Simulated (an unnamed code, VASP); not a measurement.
# Cross-check of Te2Pt between VASP and the unnamed code, part 2 of 2

One calculation is typed for both programs; each brings its own data sets. How far apart do they land? The cell is taken from a series of runs on this material, whose earlier steps may have relaxed, scaled, displaced or heated it; both programs get it as it stands.

VASP 6.6.1 and the unnamed code.

So far: Starting point; VASP: zone-centre phonons, LDA.

**3. The unnamed code: zone-centre phonons, LDA**

Level of this step: the unnamed code beside VASP: Kohn-Sham DFT, plane waves, LDA (unnamed code).

The unnamed code runs on its PAW soft_1 files.

The same cell, functional (in two slightly different forms) and mesh now go to the unnamed code, which takes its cutoff from its data sets.

Input file input.yaml:

```yaml
crystal:
  lattice:
    - [4.1343741478, 0.0, 0.0]
    - [-2.0671870739, 3.5804730408, 0.0]
    - [0.0, 0.0, 30.424]
  atoms:
    - { symbol: Pt, position: [0.0, 0.0, 0.328687878] }
    - { symbol: Te, position: [0.3333333333, 0.6666666667, 0.3704695278] }
    - { symbol: Te, position: [0.6666666667, 0.3333333333, 0.2869062282] }
  periodic: [true, true, false]
kpoints:
  mp_grid: { grid: [9, 9, 1] }
hamiltonian:
  xc: lda
  pseudopotentials: { kind: paw, paw: { folder: soft_1 }, xc_functional: pbe }
scf:
  occupations: { method: fixed }
output:
  eigenvalues: true
phonons:
  method: dfpt
```

Command:

```console
> dft run input.yaml --threads 4 --pin off --max-ram 16384MiB --backend cpu --events-out ev --progress --plain --runs-dir out
```

Numbers of over 12 decimals in the logs are rounded to 6 here.

The log of the run:

```text
Warning: crystal.symmetry: narrowed to the stabiliser of the run's FFT grids — unitary ops 12 → 6. A phonons.method: dfpt run fills in the rows of the dynamical matrix that it does not solve by its symmetry operations, which is exact only for operations that map its FFT grids onto themselves: filled in by any other, the frequencies could depend on the order in which like atoms are typed, or, by more than the grids' own error, on where the crystal sits among the grids' points. Excluded: 6 operations. The run can therefore solve more perturbations, solve them on more k-points, or both, and cost more. [rest of the remark cut]
Engine: dft, aarch64-unknown-linux-gnu
Pseudopotentials: kind: paw
Pseudopotential: Pt, paw, valence charge 18, recommended cutoff 420 eV (normal), soft_1/Pt.paw
Pseudopotential: Te, paw, valence charge 16, recommended cutoff 420 eV (normal), soft_1/Te.paw
Functional definition: SPW92
  exchange = slater_x
  correlation = pw_c
Crystal: 3 atoms, lattice volume = 450.367 Å³
Basis set: ecut = 420 eV, 8645 PW (Γ), exchange–correlation on 60×60×432 points (8 copies of the dense FFT grid, shifted against one another)
Bands: 30, of which v1, the nominal top of the filled ones, is band 25 counted from 1 (24 counted from 0)
Symmetry: 12 space group operations
k-points: 25 of 81 (irreducible under 2 space group operations, time reversal used)
Non-local potential: Pt, projectors of the file, l = 0: 3, l = 1: 2, l = 2: 2, l = 3: 1
Non-local potential: Te, projectors of the file, l = 0: 2, l = 1: 2, l = 2: 2, l = 3: 1
PAW form: soft (Blöchl's): semilocal exchange-correlation on the pseudo side does not see the compensation charge
PAW frozen core: Pt, regenerated for the run's functional, and the local potential with it (the file was generated under x = pbe(κ = 0.804, μ = 0.219515), c = pbe(β = 0.066725))
PAW frozen core: Te, regenerated for the run's functional, and the local potential with it (the file was generated under x = pbe(κ = 0.804, μ = 0.219515), c = pbe(β = 0.066725))
PAW one-centre angular grid: Pt, 590 points (default); XC on 64 Gauss nodes
PAW one-centre angular grid: Te, 590 points (default); XC on 64 Gauss nodes
Initial density: superposition of atomic densities (neutral atoms: chi_scale 0, normalization atom)
Initial wavefunctions: pseudopotential atomic-orbital guess
Functional: x = slater, c = lda
SCF iter   1: F=—  HF=-25902.055870 eV  |F-HF|=—  |Δ(HF+E_count)|=         —  Δρ=2.41e-2  dr2=2.52e0  ethr=3.10e-3  ⟨swp⟩=7.4  Hψ=3444  notcnv=0  defer=73
preconditioner: auto → Resta (q_TF=auto, 1.891 Å⁻¹)  ε∞=2.0  [insulator: Δε(μ)=0.923 eV  Ē_g=8.348 eV  n_scr=60 (ndim 8)  ℏωp=8.2 eV  f_vac=0.781  ε∞_Penn≈2.0  vacuum switching on, ρ_ref=5.1e-3 e/Å³]
SCF iter   2: F=—  HF=-25901.889375 eV  |F-HF|=—  |Δ(HF+E_count)|=   1.66e-1  Δρ=1.45e-2  dr2=2.08e0  ethr=3.10e-3  ⟨swp⟩=4.0  Hψ=1952  notcnv=0  defer=75
SCF iter   3: F=—  HF=-25901.518161 eV  |F-HF|=—  |Δ(HF+E_count)|=   3.71e-1  Δρ=6.38e-3  dr2=9.99e-2  ethr=3.10e-3  ⟨swp⟩=3.1  Hψ=1363  notcnv=0  defer=75
SCF iter   4: F=—  HF=-25901.487066 eV  |F-HF|=—  |Δ(HF+E_count)|=   3.11e-2  Δρ=7.04e-4  dr2=1.34e-3  ethr=2.00e-4  ⟨swp⟩=3.1  Hψ=1421  notcnv=0  defer=75
SCF iter   5: F=—  HF=-25901.487040 eV  |F-HF|=—  |Δ(HF+E_count)|=   2.57e-5  Δρ=1.93e-4  dr2=1.11e-4  ethr=2.68e-6  ⟨swp⟩=3.6  Hψ=1782  notcnv=0  defer=75
SCF iter   6: F=—  HF=-25901.487034 eV  |F-HF|=—  |Δ(HF+E_count)|=   6.11e-6  Δρ=4.92e-5  dr2=1.05e-5  ethr=2.22e-7  ⟨swp⟩=4.0  Hψ=1840  notcnv=0  defer=75
SCF iter   7: F=—  HF=-25901.487026 eV  |F-HF|=—  |Δ(HF+E_count)|=   7.85e-6  Δρ=8.52e-6  dr2=5.59e-7  ethr=2.11e-8  ⟨swp⟩=3.6  Hψ=1641  notcnv=0  defer=75
SCF iter   8: F=—  HF=-25901.487130 eV  |F-HF|=—  |Δ(HF+E_count)|=   1.04e-4  Δρ=3.01e-6  dr2=6.25e-8  ethr=1.12e-9  ⟨swp⟩=3.0  Hψ=1543  notcnv=0  defer=73
SCF iter   9: F=—  HF=-25901.487130 eV  |F-HF|=—  |Δ(HF+E_count)|=  1.20e-10  Δρ=5.05e-7  dr2=1.07e-9  ethr=1.25e-10  ⟨swp⟩=3.8  Hψ=1682  notcnv=0  defer=73
SCF iter  10: F=-25901.487130 eV  HF=-25901.487130 eV  |F-HF|=1.67e-10  |Δ(HF+E_count)|=   1.65e-9  Δρ=7.09e-8  dr2=2.33e-11  ethr=1.00e-12  ⟨swp⟩=30.8  Hψ=8466  notcnv=0
SCF 1 converged in 10 iterations: F = -25901.487130 eV  dr2 = 2.33e-11
  greatest PAW one-centre occupation: 1.000 electrons in one spin orbital (limit 2), on the Pt atom at site 0 (counted from 0), in its partial waves of l = 0
DFPT response loops at Γ: preconditioner auto → none (the input reference at scf.mixing.eps_inf says where Resta's filter doesn't serve); β = 0.50; Broyden in place of MSR1
SCF converged after 10 iterations
Free energy (F): -25901.487130 eV
Harris-Foulkes:  -25901.487130 eV  (|F-HF|=1.67e-10)
Internal energy: -25901.487130 eV  (E = F + TS)
E sigma→0 (E₀):  -25901.487130 eV
Fermi energy:    -5.023044 eV
--- Per-component energies (eV) ---
  E_band       = -1608.903604
  E_kinetic    = 942.949210
  E_local      = -101551.692204  (includes V_loc(G=0)·N_el)
  E_nonlocal   = 352.468295
  E_hartree    = 50121.369778
  E_xc         = -474.532903
  E_vxc        = -475.621365  (∫ρ·V_xc dr)
  E_paw        = -18243.814773  (= ΣΔE_a)
  E_vpaw       = -1119.747983  (= ΣTr[D̂ρ^β])
  E_aug_tail   = 0.001198  (compensation charges beyond the density's cutoff)
  E_ewald      = 42949.943077
  E_core_change = 1.821192  (= ΣΔE_core)
  E_smearing   = -0.000000  (= −TS)
  E_closure    = 0.000000  (closes the sum)
  Σ components = -25901.487130   (vs F -25901.487130, Δ=0.00e0)
--- Band table (eV; the first three rows and the last of 25) ---
  k-point 0: bands = [... 21 lower, -6.7106, -5.5828, -5.3457, -5.3457, -2.9127, -2.9127, -1.3679 (-1.3679°), -1.1634, ... 1 higher]
  k-point 1: bands = [... 21 lower, -7.0542, -5.6762, -5.4903, -5.3477, -3.6203, -3.0435, -0.9115 (-0.9116°), -0.7234, ... 1 higher]
  k-point 2: bands = [... 21 lower, -7.6528, -6.2370, -5.9810, -5.0262, -4.4548, -3.1313, -1.2076 (-1.2076°), -0.2042, ... 1 higher]
  k-point 24: bands = [... 21 lower, -8.1049, -7.1246, -6.9222, -5.6561, -4.0905, -3.5722, -0.6558, 0.2227, ... 1 higher]
  ° read free of the cell's end (the report's vacuum.weakly_bound_levels)
--- Phonons (Γ-DFPT): 6 representative perturbations + reference, on 25 of 81 k-points (Σ response iterations 26) ---
  ASR residual: 2.503e-4 → 0.000e0 eV/Å²; symmetrization residual: 1.401e-4 eV/Å²
  The last average, over the group as it would stand without the narrowing to the FFT grids, took up to 9.699e-6 eV/Å² of the zone centre's force constants
  ASR residual per site (eV/Å²): 2.50e-4 1.06e-4 1.23e-4
  Γ frequencies (cm⁻¹): 0.00 0.00 0.00 126.58 126.58 149.30 155.29 155.29 171.91
  non-analytic LO–TO correction: not included (Born effective charges unavailable; polar crystals: no LO–TO splitting at Γ)
```

Wall time 77 s (4 threads of Arm Neoverse V2, shared host); peak memory 1.4 GiB.

In the SCF lines HF is the Harris–Foulkes energy and dr2 the Hartree energy of the density residual, in eV; the loop may stop once dr2 is under the threshold and the program's other checks hold. Hψ counts applications of the Hamiltonian.

**4. Differences**

Known differences besides the potentials themselves: the two LDA forms differ slightly; fixed occupations in the unnamed code, narrow Gaussian smearing in VASP; the unnamed code cuts the interaction across the vacuum, VASP repeats the sheet with a dipole correction (LDIPOL); the data sets hold 50 valence electrons in the unnamed code (on its PAW soft_1 files) and 22 in VASP; the cutoff is 420 eV in the unnamed code and 500 eV in VASP; VASP's log shows a relativistic correction to its local exchange, the unnamed code's none. Total energies have different zeros and are not compared.

Both answers:

```tsv
quantity	unnamed code	VASP	difference
optical mode 1 to 2 (cm⁻¹)	126.6	127.0	-0.34 %
optical mode 3 (cm⁻¹)	149.3	149.8	-0.31 %
optical mode 4 to 5 (cm⁻¹)	155.3	155.7	-0.25 %
optical mode 6 (cm⁻¹)	171.9	172.1	-0.09 %
```

Modes are paired by rising frequency, not by their patterns, so a pair may set unlike modes beside each other; they are those without the splitting of longitudinal modes. Where the cell holds vacuum, a pressure given here is an average over it and none of the material.

**5. Summary of results**

| Quantity | Value |
| --- | --- |
| r.m.s. difference of the optical zone-centre modes, each program's sorted by frequency (zone-centre phonons, LDA) | 0.39 cm⁻¹ |

**Reading.** The r.m.s. difference of the optical zone-centre modes, each program's sorted by frequency is 0.39 cm⁻¹ (zone-centre phonons, LDA). The data sets hold unlike numbers of valence electrons (50 in the unnamed code and 22 in VASP), so part of the differences may come from the potentials. How closely two codes agree says nothing of how well the functional describes the real material.

**A check: the dipole correction in a response run**

The run discussed here is from an earlier part, so its input isn't shown above.

The input of VASP's phonon run of Te2Pt at LDA combines linear response (IBRION = 8) with the dipole correction (LDIPOL). VASP doesn't warn of that, but in this version the combination can spoil the modes that move atoms along the normal.

The rerun leaves the dipole correction out. Changes to INCAR:

```diff
-LDIPOL = .TRUE.
-IDIPOL = 3
-DIPOL = 0.5 0.5 0.329
-LVHAR = .TRUE.
-KPAR = 2
+KPAR = 4
```

KPAR shares the k points among the ranks. Before and after:

| run | LDIPOL |
| --- | --- |
| first run | on |
| rerun | off |
| finite displacements | on |

The modes in cm⁻¹, with imaginary ones negative and each column sorted, so that a row need not be the same vibration throughout:

| no. | first run | rerun | finite displacements | unnamed code, unchanged |
| --- | --- | --- | --- | --- |
| 1 | -2.7 | -0.1 | -0.1 | 0.0 |
| 2 | -0.1 | -0.1 | -0.1 | 0.0 |
| 3 | -0.1 | -0.1 | 0.0 | 0.0 |
| 4 | 127.0 | 127.0 | 126.9 | 126.6 |
| 5 | 127.0 | 127.0 | 126.9 | 126.6 |
| 6 | 149.8 | 149.7 | 149.7 | 149.3 |
| 7 | 155.7 | 155.7 | 155.7 | 155.3 |
| 8 | 155.7 | 155.7 | 155.7 | 155.3 |
| 9 | 172.1 | 172.1 | 172.2 | 171.9 |

Finite displacements (IBRION = 6) are an independent check, and do work with the dipole correction. Row by row, the rerun and that check differ by at most 0.1 cm⁻¹. The first run was on 2 MPI ranks of Intel Xeon Platinum 8488C (Sapphire Rapids), shared host. The new runs used another build of VASP 6.6.1, on 4 MPI ranks of AMD EPYC (Zen 4) in a virtual machine, shared host.

Row by row, the first run and the rerun differ by at most 2.7 cm⁻¹. Row by row, the rerun and the unnamed code differ by at most 0.5 cm⁻¹. The other numbers above are still those of the first settings.

[Lines on the potential files, build, host, timing and source positions are cut from VASP's logs without a mark.]

[Logs are printed without paths, hosts, clocks, repeated set-up lines and the standing remarks that a program may print on its own settings, such as how far it seeks lower states.]

[Hosts, paths, dates, database ids (printed as entryN), source tags and the programs' standing remarks are cut or masked in the printed files.]

[VASP runs that did not converge can be left out without a line of their own.]
